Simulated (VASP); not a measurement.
# BaZnAsF: the band gap up a ladder of functionals, part 3 of 5

Aim: the band gap of BaZnAsF at many levels of theory on one cell, with the cost of each. LASPH is on for some levels and off for others; the table marks which. The start is a computed cell from the Materials Project.

VASP 6.6.1, plane waves and PAW; the level of theory is named at each step.

So far, least gap on mesh and path (eV): step 2 (bands, level LDA, k 3×3×2) 0.0423; step 3 (bands, level PBEsol, k 3×3×2) 0.122; step 4 (bands, level r2SCAN, k 3×3×2) 0.538.

### Step 5. Bands with TB-mBJ, k 3×3×2

This step: TB-mBJ; plane waves and PAW (Ba_sv, Zn, As, F) (VASP 6.6.1).

TB-mBJ is a local potential fitted to gaps: it costs far less than a hybrid but gives no energy.

INCAR

```
SYSTEM = BaZnAsF
PREC = Accurate
ENCUT = 520
EDIFF = 1E-06
NELM = 150
ISMEAR = 0
SIGMA = 0.02
LREAL = .FALSE.
ALGO = Normal
METAGGA = MBJ
LASPH = .TRUE.
NBANDS = 54
LORBIT = 11
LWAVE = .FALSE.
LCHARG = .FALSE.
KPAR = 2
NCORE = 4
```

POSCAR

```
BaZnAsF
1.0
    4.2992330000      0.0000000000      0.0000000000
    0.0000000000      4.2992330000      0.0000000000
    0.0000000000      0.0000000000      9.6216940000
Ba Zn As F
2 2 2 2
Direct
    0.0000000000      0.5000000000      0.8354870000
    0.5000000000      0.0000000000      0.1645130000
    0.5000000000      0.5000000000      0.5000000000
    0.0000000000      0.0000000000      0.5000000000
    0.0000000000      0.5000000000      0.3433890000
    0.5000000000      0.0000000000      0.6566110000
    0.5000000000      0.5000000000      0.0000000000
    0.0000000000      0.0000000000      0.0000000000
```

KPOINTS

```
Automatic mesh
0
Gamma
3 3 2
0 0 0
```

KPOINTS_OPT

```
Line mode
12
Line-mode
Reciprocal
  0.00000000   0.00000000   0.00000000 GAMMA
  0.00000000   0.50000000   0.00000000 X

  0.00000000   0.50000000   0.00000000 X
  0.50000000   0.50000000   0.00000000 M

  0.50000000   0.50000000   0.00000000 M
  0.00000000   0.00000000   0.00000000 GAMMA

  0.00000000   0.00000000   0.00000000 GAMMA
  0.00000000   0.00000000   0.50000000 Z

  0.00000000   0.00000000   0.50000000 Z
  0.00000000   0.50000000   0.50000000 R

  0.00000000   0.50000000   0.50000000 R
  0.50000000   0.50000000   0.50000000 A

  0.50000000   0.50000000   0.50000000 A
  0.00000000   0.00000000   0.50000000 Z

  0.00000000   0.50000000   0.00000000 X
  0.00000000   0.50000000   0.50000000 R

  0.50000000   0.50000000   0.00000000 M
  0.50000000   0.50000000   0.50000000 A
```

The projector-augmented-wave data sets are Ba_sv, Zn, As and F (PBE family, release 64).

Command:

```bash
$ mpirun -np 8 vasp_std
```

What it wrote:

```text
[... set-up lines as in an earlier step ...]
 entering main loop
       N       E                     dE             d eps       ncg     rms          rms(c)
DAV:   1     0.186114912221E+04    0.18611E+04   -0.28380E+04   648   0.129E+03
DAV:   2     0.130472567362E+04   -0.55642E+03   -0.51216E+03   672   0.324E+02
DAV:   3     0.122806628446E+04   -0.76659E+02   -0.74701E+02   754   0.129E+02
DAV:   4     0.122383985779E+04   -0.42264E+01   -0.41728E+01   954   0.244E+01
[...]
DAV:   8     0.122778694648E+04    0.12620E+01   -0.31905E+00   752   0.131E+01    0.521E+00
DAV:   9     0.122899102651E+04    0.12041E+01   -0.96938E-01   712   0.414E+00    0.329E+00
DAV:  10     0.123181167811E+04    0.28207E+01   -0.12855E+00   662   0.528E+00    0.169E+00
[... 130 further cycles ...]
DAV: 141     0.123169156839E+04    0.26438E+00   -0.85354E+00   712   0.127E+01    0.235E+00
DAV: 142     0.123142712337E+04   -0.26445E+00   -0.94433E-01   682   0.403E+00    0.245E+00
DAV: 143     0.123102363500E+04   -0.40349E+00   -0.11916E-01   742   0.126E+00    0.272E+00
DAV: 144     0.123088374714E+04   -0.13989E+00   -0.13638E-02   692   0.519E-01    0.285E+00
[...]
DAV: 148     0.121258722438E+04   -0.18440E+02   -0.10463E+02   724   0.568E+01    0.223E+01
DAV: 149     0.122404918691E+04    0.11462E+02   -0.65184E+01   656   0.373E+01    0.220E+01
DAV: 150     0.123117304612E+04    0.71239E+01   -0.62689E+01   666   0.433E+01
 -----------------------------------------------------------------------------
|                                                                             |
|           W    W    AA    RRRRR   N    N  II  N    N   GGGG   !!!           |
|           W    W   A  A   R    R  NN   N  II  NN   N  G    G  !!!           |
|           W    W  A    A  R    R  N N  N  II  N N  N  G       !!!           |
|           W WW W  AAAAAA  RRRRR   N  N N  II  N  N N  G  GGG   !            |
|           WW  WW  A    A  R   R   N   NN  II  N   NN  G    G                |
|           W    W  A    A  R    R  N    N  II  N    N   GGGG   !!!           |
|                                                                             |
|     The electronic self-consistency was not achieved in the given           |
|     number of steps (NELM). The forces and other quantities evaluated       |
|     might not be reliable so examine the results carefully. If you find     |
|     spurious results, we suggest increasing NELM, if you were close to      |
|     convergence or switching to a different ALGO or adjusting the           |
|     density mixing parameters otherwise.                                    |
|                                                                             |
 -----------------------------------------------------------------------------

   1 F= 0.12311730E+04 E0= 0.12311730E+04  d E =-.146483E-29
 Start KPOINTS_OPT (optional k-point list driver)
k-point batch [1-6\108]
       N       E                     dE             ncg
DAV:   1     0.138675605420E+04   -0.81348E+02      648
DAV:   2    -0.187961809522E+04   -0.32664E+04      664
DAV:   3    -0.234921702230E+04   -0.46960E+03      764
DAV:   4    -0.237281956563E+04   -0.23603E+02      824
DAV:   5    -0.237329972700E+04   -0.48016E+00      876
DAV:   6    -0.237331112714E+04   -0.11400E-01      810
DAV:   7    -0.237331128170E+04   -0.15457E-03      828
DAV:   8    -0.237331128750E+04   -0.57948E-05      626
DAV:   9    -0.237331128773E+04   -0.23333E-06      508
[...]
k-point batch [103-108\108]
       N       E                     dE             ncg
DAV:   1     0.122252480242E+04   -0.12057E+05      648
DAV:   2    -0.201733215592E+04   -0.32399E+04      672
DAV:   3    -0.243742344643E+04   -0.42009E+03      762
DAV:   4    -0.245834573915E+04   -0.20922E+02      834
DAV:   5    -0.245870110992E+04   -0.35537E+00      928
DAV:   6    -0.245870597754E+04   -0.48676E-02      836
DAV:   7    -0.245870601769E+04   -0.40154E-04      832
DAV:   8    -0.245870601893E+04   -0.12365E-05      580
DAV:   9    -0.245870601899E+04   -0.59547E-07      536
```

Wall time 1.8 min (8 MPI ranks of Intel Xeon 6975P-C (Granite Rapids), shared host); peak memory 1.7 GiB.

OUTCAR, selected parts (step 5):

```text
 k-point     1 :       0.0000    0.0000    0.0000
  band No.  band energies     occupation
    ...
     30       1.4935      2.00000
     31       1.4936      2.00000
     32       2.9229      2.00000
     33       3.4520      2.00000
     34       3.4520      2.00000
     35       4.0745      0.00000
     36       5.1468      0.00000
     37       5.4163      0.00000
     38       6.0419      0.00000
     39       6.9391      0.00000
    ...

  Total     -190.7129567   -190.7129567   -188.1040983      0.0000000      0.0000000      0.0000000
  in kB    -1718.1349625  -1718.1349625  -1694.6317311      0.0000000      0.0000000      0.0000000
  external PRESSURE =   -1710.3005520 kB  Pullay stress =       0.0000000 kB

 POSITION                                       TOTAL-FORCE (eV/Angst)
 -----------------------------------------------------------------------------------
      0.00000      2.14962      8.03880         0.000000      0.000000     -1.160025
      2.14962      0.00000      1.58289         0.000000      0.000000      1.160025
      2.14962      2.14962      4.81085        -0.000000      0.000000      0.000000
      0.00000      0.00000      4.81085         0.000000     -0.000000      0.000000
      0.00000      2.14962      3.30398         0.000000      0.000000     -1.337203
      2.14962      0.00000      6.31771        -0.000000      0.000000      1.337203
      2.14962      2.14962      0.00000         0.000000     -0.000000      0.000000
      0.00000      0.00000      0.00000        -0.000000      0.000000      0.000000
 -----------------------------------------------------------------------------------
    total drift:                                0.000000     -0.000000     -0.000000

  FREE ENERGIE OF THE ION-ELECTRON SYSTEM (eV)
  ---------------------------------------------------
  free  energy   TOTEN  =      1231.1730461232 eV

  energy  without entropy=     1231.1730461232  energy(sigma->0) =     1231.17304612

[... 9 parts as in an earlier step ...]

[... 10 further parts left out ...]
[key lines of the parts left out:]
E-fermi :   3.6095
```

EDIFF was not reached within NELM cycles, so the run counts as unconverged.

(Continued.)

[Lines on the potential files, build, host, timing and source positions are cut from VASP's logs without a mark.]

[Logs are printed without paths, hosts, clocks, repeated set-up lines and the standing remarks that a program may print on its own settings, such as how far it seeks lower states.]

[Hosts, paths, dates, database ids (printed as entryN), source tags and the programs' standing remarks are cut or masked in the printed files.]

[In band tables of VASP the shares of atoms and orbitals are scaled to a sum of 1 inside the atoms' spheres.]
